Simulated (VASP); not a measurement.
# YTlO2 (R-3m) in VASP: G0W0 quasiparticle levels with r2SCAN

Aim: the G0W0 quasiparticle levels of YTlO2 with r2SCAN.

Everything below comes from runs of VASP 6.6.1. Logs are shortened: lines on timing, memory, paths and dates and some standing lists are left out, and cuts for length are marked.

## 1. The cell of the first run

It takes space group R-3m (No. 166, trigonal). Conventional cell: a = 3.479 Å, b = 3.479 Å, c = 19.330 Å, α = 90.00°, β = 90.00°, γ = 120.00°. Within 3.0 Å of Y (site symmetry -3m) lie 6 O at 2.30 Å. Within 3.8 Å of Tl (site symmetry -3m) lie 6 O at 2.91 Å and 6 Tl at 3.48 Å and 6 Y at 3.80 Å. Within 3.0 Å of O (site symmetry 3m) lie 3 Y at 2.30 Å and 3 Tl at 2.91 Å and 3 O at 3.00 Å.

## 2. G0W0 quasiparticle levels, r2SCAN

Input file POSCAR:

```
YTlO2
1.0
    1.7392543378      1.0041589601      6.4431756394
   -1.7392543378      1.0041589601      6.4431756394
    0.0000000000     -2.0083179203      6.4431756393
Y Tl O
1 1 2
Direct
    0.5000000000      0.5000000000      0.5000000000
    0.0000000000      0.0000000000      0.0000000000
    0.7756978650      0.7756978650      0.7756978650
    0.2243021350      0.2243021350      0.2243021350
```

Input file INCAR.step1:

```
  PREC = Accurate
  ENCUT = 500
  EDIFF = 1E-8
  ISMEAR = 0
  SIGMA = 0.01
  LREAL = False
  LASPH = True
  NELM = 100
  ALGO = Normal
  LWAVE = True
  LCHARG = False
  METAGGA = R2SCAN
  LMIXTAU = True
```

Input file INCAR.step2:

```
  PREC = Accurate
  ENCUT = 500
  EDIFF = 1E-8
  ISMEAR = 0
  SIGMA = 0.01
  LREAL = False
  LASPH = True
  NELM = 1
  ALGO = Exact
  LWAVE = True
  LCHARG = False
  METAGGA = R2SCAN
  LMIXTAU = True
  NBANDS = 272
  LOPTICS = True
  ISTART = 1
```

Input file INCAR.step3:

```
  PREC = Accurate
  ENCUT = 500
  EDIFF = 1E-8
  ISMEAR = 0
  SIGMA = 0.01
  LREAL = False
  LASPH = True
  ALGO = EVGW0
  LWAVE = False
  LCHARG = False
  METAGGA = R2SCAN
  LMIXTAU = True
  NELMGW = 1
  NBANDS = 272
  ENCUTGW = 140.0
  NOMEGA = 48
  PRECFOCK = Fast
  ISTART = 1
  NBANDSGW = 27
```

Input file KPOINTS:

```
regular mesh
0
Gamma
  4 4 4
```

Potentials or basis: VASP PAW PBE potentials, release 64 (Y_sv_GW, Tl_d_GW, O_GW).

Run with:

```
$ cat potpaw_PBE.64/Y_sv_GW/POTCAR potpaw_PBE.64/Tl_d_GW/POTCAR potpaw_PBE.64/O_GW/POTCAR > POTCAR
$ cp INCAR.step1 INCAR
$ mpirun -np 1 vasp_std > vasp.out
$ cp INCAR.step2 INCAR
$ mpirun -np 1 vasp_std > vasp.out
$ cp INCAR.step3 INCAR
$ mpirun -np 1 vasp_std > vasp.out
```

OUTCAR:

```text
PREC = Accurate
   ENCUT = 500
   EDIFF = 1E-8
   ISMEAR = 0
   LREAL = False
   LASPH = True
   METAGGA = R2SCAN
   NELMGW = 1
   ENCUTGW = 140.0
   PRECFOCK = Fast
   ISTART = 1

 ion  position               nearest neighbor table
   1  0.500  0.500  0.500-   4 2.30   3 2.30   4 2.30   4 2.30   3 2.30   3 2.30
   2  0.000  0.000  0.000-
   3  0.776  0.776  0.776-   1 2.30   1 2.30   1 2.30
   4  0.224  0.224  0.224-   1 2.30   1 2.30   1 2.30

  LATTYP: Found a trigonal (rhomboedric) cell.
 ALAT       =     6.7489149638
 COS(alpha) =     0.8671724158

  Lattice vectors:

 A1 = (   1.7392543378,   1.0041589601,   6.4431756394)
 A2 = (  -1.7392543378,   1.0041589601,   6.4431756394)
 A3 = (   0.0000000000,  -2.0083179203,   6.4431756393)

Analysis of symmetry for initial positions (statically):
=====================================================================
 Subroutine PRICEL returns:
 Original cell was already a primitive cell.

 Routine SETGRP: Setting up the symmetry group for a
 trigonal (rhombohedral) supercell.

 Subroutine GETGRP returns: Found 12 space group operations
 (whereof 12 operations were pure point group operations)
 out of a pool of 12 trial point group operations.

The static configuration has the point symmetry D_3d.

Analysis of symmetry for dynamics (positions and initial velocities):
=====================================================================
 Subroutine PRICEL returns:
 Original cell was already a primitive cell.

 Routine SETGRP: Setting up the symmetry group for a
 trigonal (rhombohedral) supercell.

 Subroutine GETGRP returns: Found 12 space group operations
 (whereof 12 operations were pure point group operations)
 out of a pool of 12 trial point group operations.

The dynamic configuration has the point symmetry D_3d.

 Subroutine INISYM returns: Found 12 space group operations
 (whereof 12 operations are pure point group operations),
 and found     1 'primitive' translations

----------------------------------------------------------------------------------------

                                     Primitive cell

  volume of cell :      67.5176

  direct lattice vectors                    reciprocal lattice vectors
     1.739254338  1.004158960  6.443175639     0.287479519  0.165976378  0.051734324
    -1.739254338  1.004158960  6.443175639    -0.287479519  0.165976378  0.051734324
     0.000000000 -2.008317920  6.443175639     0.000000000 -0.331952755  0.051734324

  length of vectors
     6.748914964  6.748914964  6.748914964     0.335959926  0.335959926  0.335959926

  position of ions in fractional coordinates (direct lattice)
     0.500000000  0.500000000  0.500000000
     0.000000000  0.000000000  0.000000000
     0.775697865  0.775697865  0.775697865
     0.224302135  0.224302135  0.224302135

  ion indices of the primitive-cell ions
   primitive index   ion index
                 1           1
                 2           2
                 3           3
                 4           4

----------------------------------------------------------------------------------------

 KPOINTS: regular mesh

Automatic generation of k-mesh.
 Grid dimensions read from file:
 generate k-points for:    4    4    4

 Generating k-lattice:

  Cartesian coordinates                     Fractional coordinates (reciprocal lattice)
     0.071869880  0.041494094  0.012933581     0.250000000  0.000000000  0.000000000
    -0.071869880  0.041494094  0.012933581     0.000000000  0.250000000  0.000000000
     0.000000000 -0.082988189  0.012933581     0.000000000  0.000000000  0.250000000

  Length of vectors
     0.083989981  0.083989981  0.083989981

  Shift w.r.t. Gamma in fractional coordinates (k-lattice)
     0.000000000  0.000000000  0.000000000

 Subroutine IBZKPT returns following result:
 ===========================================

 Found     13 irreducible k-points:

 Following reciprocal coordinates:
            Coordinates               Weight
  0.000000  0.000000  0.000000      1.000000
  0.250000  0.000000  0.000000      6.000000
  0.500000  0.000000  0.000000      3.000000
  0.250000  0.250000  0.000000      6.000000
  0.500000  0.250000 -0.000000     12.000000
 -0.250000  0.250000  0.000000      6.000000
  0.500000  0.500000  0.000000      3.000000
  0.250000  0.250000  0.250000      2.000000
  0.500000  0.250000  0.250000      6.000000
 -0.250000  0.250000  0.250000      6.000000
  0.500000  0.500000  0.250000      6.000000
 -0.250000  0.500000  0.250000      6.000000
  0.500000  0.500000  0.500000      1.000000
   k-points           NKPTS =     13   k-points in BZ     NKDIM =     64   number of bands    NBANDS=    272
   number of dos      NEDOS =    301   number of ions     NIONS =      4
   total plane-waves  NPLWV = 125000
   dimension x,y,z NGX =    50 NGY =   50 NGZ =   50
   dimension x,y,z NGXF=   100 NGYF=  100 NGZF=  100
   ions per type =               1   1   2
   NGX,Y,Z   is equivalent  to a cutoff of  12.32, 12.32, 12.32 a.u.
   NGXF,Y,Z  is equivalent  to a cutoff of  24.63, 24.63, 24.63 a.u.
 SYSTEM =  unknown system
   PREC   = accura    normal or accurate (medium, high low for compatibility)
   ISTART =      1    job   : 0-new  1-cont  2-samecut
   ICHARG =      0    charge: 1-file 2-atom 10-const
   ISPIN  =      1    spin polarized calculation?
   LNONCOLLINEAR =      F non collinear calculations
   LSORBIT =      F    spin-orbit coupling
   LASPH  =      T    aspherical Exc in radial PAW
   ENCUT  =  500.0 eV  36.75 Ry    6.06 a.u.  12.30 12.30 12.30*2*pi/ulx,y,z
   NELM   =     60;   NELMIN=  2; NELMDL=  0     # of ELM steps
   EDIFF  = 0.1E-07   stopping-criterion for ELM
   LREAL  =      F    real-space projection
   EDIFFG = 0.1E-06   stopping-criterion for IOM
   NSW    =      0    number of steps for IOM
   IBRION =     -1    ionic relax: 0-MD 1-quasi-New 2-CG
   NFREE  =      0    steps in history (QN), initial steepest desc. (CG)
   ISIF   =      0    stress and relaxation
   ISYM   =      3    0-nonsym 1-usesym 2-fastsym
   POTIM  = 0.5000    time-step for ionic-motion
   TEBEG  =    0.0;   TEEND  =   0.0 temperature during run
   PSTRESS=    0.0 pullay stress
   NELECT =      38.0000    total number of electrons
   NUPDOWN=      -1.0000    fix difference up-down
   EMIN   =  10.00;   EMAX   =-10.00  energy-range for DOS
   EFERMI =   0.00;   METHOD = LEGACY
   ISMEAR =     0;   SIGMA  =   0.01  broadening in eV -4-tet -1-fermi 0-gaus
   EFERMI_NEDOS =   21; number of points for ismear=-14 and -15
   IALGO  =     38    algorithm
   IMIX   =      4    mixing-type and parameters
     AMIX     =   0.40;   BMIX     =  1.00
     AMIX_MAG =   1.60;   BMIX_MAG =  1.00
  volume/ion in A,a.u.               =      16.88       113.91
  Fermi-wavevector in a.u.,A,eV,Ry     =   1.351649  2.554245 24.857214  1.826954
  Thomas-Fermi vector in A             =   2.479053
   LORBIT       =      0    0 simple, 1 ext, 2 COOP (PROOUT), +10 PAW based schemes
   METAGGA = R2SCAN    functional components
   LHFCALC =     T    Hartree Fock is set to
   PRECFOCK=fast      Normal, Fast or Accurate (Low or Medium for compatibility)
   ENCUT4O =  -1.0   cutoff for four orbital integrals eV
   NKREDX  =     1    reduce k-point grid by
   NKREDY  =     1    reduce k-point grid by
   NKREDZ  =     1    reduce k-point grid by
   AEXX    =    1.0000 exact exchange contribution
   HFSCREEN=    0.0000 screening length (either q_TF or 0.3 A-1)
   HFSCREENC=   0.0000 screening length for correlation (either q_TF or 0.3 A-1)
   ENCUTFOCK=  -1.0 apply spherical cutoff to Coloumb kernel
   IVDW    =     0    specifies the selected vdW correction
   LEPSILON=     F    determine dielectric tensor
   LRPA    =     F    only Hartree local field effects (RPA)
   LRPAFORCE           =     F    calculate RPA forces
   ENCUTGW             = 140.0    cutoff for response function in eV
   ENCUTGWSOFT         = 112.0    soft cutoff for Coulomb kernel in GW response function in eV
   ENCUTLF             =  -1.0    cutoff for local field effects
   NELMGW              =     1    number of iterations in solving QP/BSE equation
   NELMHF              =     1    number of iterations in the inner HF iteration
   NKREDLFX            =     1    NKREDLFY  =   1   NKREDLFZ  =   1
 non-spin polarized calculation
 Gauss-broadening in eV      SIGMA  =   0.01
  energy-cutoff  :      500.00
  volume of cell :       67.52
 maximum number of plane-waves:      1725
 NGX is ok and might be reduce to    50
  NGX = 28; NGY = 28; NGZ = 28
   NGX = 25   NGY = 25   NGZ = 25
 maximum number of plane-waves:       259

 QP shifts <psi_nk| G(iteration)W_0 |psi_nk>: iteration 1
 for sc-GW calculations column KS-energies equals QP-energies in previous step
 and V_xc(KS)=  KS-energies - (<T + V_ion + V_H > + <T+V_H+V_ion>^1  + <V_x>^1)

 k-point   1 :       0.0000    0.0000    0.0000
  band No.  KS-energies  QP-energies   sigma(KS)   V_xc(KS)     V^pw_x(r,r')   Z            occupation Imag(sigma)

      1    -124.4101    -134.9173     -27.8094     -14.7762     -34.7155       0.8062       2.0000       1.4055
      2     -37.9066     -38.8179     -22.1758     -20.9077     -31.9340       0.7187       2.0000       2.4313
      3     -17.9166     -19.5962     -20.7496     -18.6383     -26.0216       0.7955       2.0000       1.2935
      4     -16.9717     -18.7251     -21.0824     -18.9091     -25.4942       0.8068       2.0000       0.9645
      5     -16.9717     -18.7251     -21.0824     -18.9091     -25.4942       0.8068       2.0000       0.9645
      6     -13.8756     -15.0067     -22.2281     -20.7202     -30.6998       0.7501       2.0000       2.1988
[... 19 lines left out ...]
     26      13.5468      15.1271     -14.1789     -16.0994      -9.6975       0.8228       0.0000      -0.6961
     27      14.4004      15.5657      -9.2380     -10.5815      -4.9139       0.8673       0.0000      -0.8321

 k-point   2 :       0.2500    0.0000    0.0000
  band No.  KS-energies  QP-energies   sigma(KS)   V_xc(KS)     V^pw_x(r,r')   Z            occupation Imag(sigma)

      1    -124.4101    -134.8932     -27.8096     -14.7767     -34.7155       0.8044       2.0000       1.4052
      2     -37.8642     -38.7686     -22.1964     -20.9397     -31.9454       0.7197       2.0000       2.4211
      3     -17.8076     -19.4944     -20.8154     -18.6966     -26.1122       0.7961       2.0000       1.3141
      4     -17.6110     -19.3502     -20.8201     -18.6471     -25.7440       0.8004       2.0000       1.1755
      5     -17.0607     -18.8303     -21.0364     -18.8425     -25.4797       0.8066       2.0000       0.9900
      6     -13.2705     -14.3969     -22.5871     -21.0947     -30.5504       0.7548       2.0000       1.9743
[... 19 lines left out ...]
     26      12.7430      13.8809      -9.7841     -11.1100      -5.5444       0.8582       0.0000      -0.7464
     27      13.9126      15.5192     -13.8430     -15.7859      -9.2847       0.8269       0.0000      -0.7575

 k-point   3 :       0.5000    0.0000    0.0000
  band No.  KS-energies  QP-energies   sigma(KS)   V_xc(KS)     V^pw_x(r,r')   Z            occupation Imag(sigma)

      1    -124.4101    -134.8955     -27.8099     -14.7768     -34.7155       0.8045       2.0000       1.4049
      2     -37.8204     -38.7192     -22.2173     -20.9708     -31.9569       0.7211       2.0000       2.4107
      3     -18.3407     -20.0312     -20.6450     -18.5163     -26.3331       0.7941       2.0000       1.5054
      4     -17.3525     -19.1476     -20.8615     -18.6329     -25.2795       0.8055       2.0000       0.9829
      5     -17.1474     -18.9313     -20.9922     -18.7792     -25.4656       0.8061       2.0000       1.0142
      6     -13.6620     -14.7357     -22.5617     -21.1242     -31.0781       0.7469       2.0000       2.1634
[... 19 lines left out ...]
     26      12.7946      13.1671      -8.1016      -8.5335      -3.9230       0.8624       0.0000      -0.6973
     27      13.4586      15.0303     -13.5134     -15.4114      -8.8597       0.8281       0.0000      -0.7304

 k-point   4 :       0.2500    0.2500    0.0000
  band No.  KS-energies  QP-energies   sigma(KS)   V_xc(KS)     V^pw_x(r,r')   Z            occupation Imag(sigma)

      1    -124.4101    -134.9157     -27.8096     -14.7765     -34.7155       0.8061       2.0000       1.4052
      2     -37.8639     -38.7701     -22.1964     -20.9390     -31.9453       0.7207       2.0000       2.4210
      3     -17.8087     -19.4951     -20.8139     -18.6946     -26.1115       0.7958       2.0000       1.3147
      4     -17.6099     -19.3495     -20.8218     -18.6490     -25.7447       0.8007       2.0000       1.1749
      5     -17.0606     -18.8311     -21.0364     -18.8425     -25.4797       0.8070       2.0000       0.9900
      6     -13.2596     -14.3823     -22.6154     -21.1276     -30.5878       0.7546       2.0000       1.9718
[... 215 lines left out ...]
      5     -17.0607     -18.8297     -21.0364     -18.8426     -25.4797       0.8064       2.0000       0.9899
      6     -13.2632     -14.3864     -22.6130     -21.1242     -30.5859       0.7544       2.0000       1.9724
[... 19 lines left out ...]
     26      13.2598      14.5825     -12.7143     -14.3020      -8.2072       0.8331       0.0000      -0.6938
     27      14.1336      15.7478     -13.5516     -15.4965      -8.9470       0.8300       0.0000      -0.7836

 k-point  12 :      -0.2500    0.5000    0.2500
  band No.  KS-energies  QP-energies   sigma(KS)   V_xc(KS)     V^pw_x(r,r')   Z            occupation Imag(sigma)

      1    -124.4101    -134.9231     -27.8098     -14.7766     -34.7155       0.8066       2.0000       1.4049
      2     -37.8201     -38.7214     -22.2173     -20.9699     -31.9567       0.7226       2.0000       2.4108
      3     -18.0768     -19.7868     -20.7184     -18.5706     -26.1970       0.7962       2.0000       1.4181
      4     -17.5703     -19.2962     -20.8801     -18.7236     -25.8766       0.8003       2.0000       1.2033
      5     -17.3231     -19.1233     -20.8787     -18.6462     -25.3156       0.8064       2.0000       0.9978
      6     -13.1725     -14.2819     -22.7045     -21.2340     -30.6559       0.7544       2.0000       1.9547
[... 19 lines left out ...]
     26      13.4031      14.9707     -13.7777     -15.6763      -9.1323       0.8257       0.0000      -0.7114
     27      14.0598      15.6489     -13.7746     -15.6961      -9.1480       0.8270       0.0000      -0.7782

 k-point  13 :       0.5000    0.5000    0.5000
  band No.  KS-energies  QP-energies   sigma(KS)   V_xc(KS)     V^pw_x(r,r')   Z            occupation Imag(sigma)

      1    -124.4100    -134.9363     -27.8094     -14.7762     -34.7155       0.8076       2.0000       1.4054
      2     -37.9067     -38.8178     -22.1758     -20.9078     -31.9340       0.7186       2.0000       2.4313
      3     -17.9225     -19.6031     -20.7410     -18.6274     -26.0196       0.7951       2.0000       1.2985
      4     -16.9717     -18.7254     -21.0823     -18.9089     -25.4942       0.8069       2.0000       0.9646
      5     -16.9717     -18.7254     -21.0823     -18.9089     -25.4942       0.8069       2.0000       0.9646
      6     -13.8328     -14.9482     -22.3182     -20.8290     -30.8113       0.7490       2.0000       2.1878
[... 19 lines left out ...]
     26      13.0807      14.4880     -12.7332     -14.4211      -8.4003       0.8337       0.0000      -0.6738
     27      15.1726      16.1603     -10.5603     -11.7229      -6.0084       0.8496       0.0000      -0.8327
```

It took 3 h on 1 thread of Intel Xeon 8259CL, shared host; peak memory 1.1 GiB.

What came out:

* Quasiparticle gap: 2.75 eV
* Least direct quasiparticle gap: 3.10 eV
* Band gap of the starting levels on the mesh: 1.79 eV
* Least direct gap of the starting levels on the mesh: 1.95 eV

Caveat: the k points lie up to 0.53 Å⁻¹ apart; screening cutoff and mesh are small and nothing is extrapolated, so the quasiparticle values aren't converged; spin-orbit coupling is left out, which moves the levels of the heavy elements.

Refining the calculation:

There is a warning in the output of the VASP run above:

```
Automatic setting of frequency mesh for GW failed. Frequency mesh
properly not suitable for determining QP energies. Consider
increasing number of kpoints.
```

The frequency grid, with NOMEGA = 48 and OMEGAMAX left to VASP, is too coarse for a Kohn–Sham gap of 1.79 eV. The warning speaks of k-points, but it appears when OMEGAMAX/NOMEGA is more than about half the Kohn–Sham gap, and a denser frequency grid ends it on the same k mesh.

The run was repeated with these lines in the INCAR, and nothing else changed:

```
NOMEGA = 96
OMEGAMAX = 30
```

The warning no longer appears. A third run, with NOMEGA = 192, tests whether that is enough.

|  | first run | second run | third run |
| --- | --- | --- | --- |
| quasiparticle gap (eV) | 2.75 | 2.19 | 2.17 |
| least direct quasiparticle gap (eV) | 3.10 | 2.55 | 2.54 |

The coarse grid made the gap 0.56 eV wider than the second run's. Refining further moves it by only 0.02 eV, so about 2.17 eV is the value to keep from these settings. The k mesh, the bands and the response cutoff are unchanged, so this says nothing about their convergence.

All runs used VASP 6.6.1, the later ones in a build with local bug fixes that don't change this comparison. The second took 179 min on one core of an Intel Xeon Platinum 8375C, on a shared host.
